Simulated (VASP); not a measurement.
The system is MgO (de600).

```xyz
2
Lattice="0.0000 2.0804 2.0804 2.0804 0.0000 2.0804 2.0804 2.0804 0.0000" Properties=species:S:1:pos:R:3 pbc="T T T"
Mg    0.0000    0.0000    0.0000
O     2.0804    2.0804    2.0804
```

Base run:

- Program: VASP 6.6.1
- Functional: LDA
- Potentials or basis: VASP PAW LDA potentials, release 64 (Mg_sv, O)
- Cutoff: 600 eV
- k mesh: 8 × 8 × 8
- Occupations: gaussian, width 0.02 eV
- Spin: no spin polarisation

Its results: band gap on the k mesh 5.04 eV, direct; pressure 0.2 GPa.

**Question.** The run is repeated on the same cell with these changes: potentials or basis from VASP PAW LDA potentials, release 64 (Mg_sv, O) to VASP PAW LDA potentials, release 64 (Mg, O); cutoff from 600 eV to 520 eV; further incar settings from ALGO = Normal; EDIFF = 1e-06; NBANDS = 15 to ALGO = Normal; EDIFF = 1e-07; NBANDS = 11; valence electrons from 16 to 8. What comes out?

**Answer.** Band gap on the k mesh 5.02 eV, direct; pressure -1.9 GPa.

Caveats: the cutoff is under 1.25 times the usual one of these potentials, so pressure, stress and relaxed cells hold a basis-set (Pulay) error (some runs).


A second look at the settings:

A setting needs another look in one of the VASP runs behind these results (MgO, LDA, 8×8×8 mesh, Mg_sv). ENCUT = 600 eV leaves little margin over the default cutoff (ENMAX) of the Mg_sv potential. An incomplete basis shows most in the stress, where it acts as a false pressure (Pulay stress), and so also in a relaxed cell. The usual choice for stresses is about 1.3 times the largest ENMAX.

The run was repeated with this line in the INCAR, all else as before:

```
ENCUT = 650
```

|  | first run | second run |
| --- | --- | --- |
| pressure (GPa) | 0.18 | -0.22 |
| gap on the k mesh (eV) | 5.04 | 5.04 |

With the change the pressure falls by 0.40 GPa. As far as this setting goes, the second run's values are the better ones. The other settings and the input cell are as before, and weren't tested.

Both runs used VASP 6.6.1, the later one in a build with local bug fixes that don't change this comparison. The second took 4.1 s on one core of an Intel Xeon 6975P-C, on a shared host.

Launch command of the runs: `mpirun -np 1 vasp_std > vasp.out`
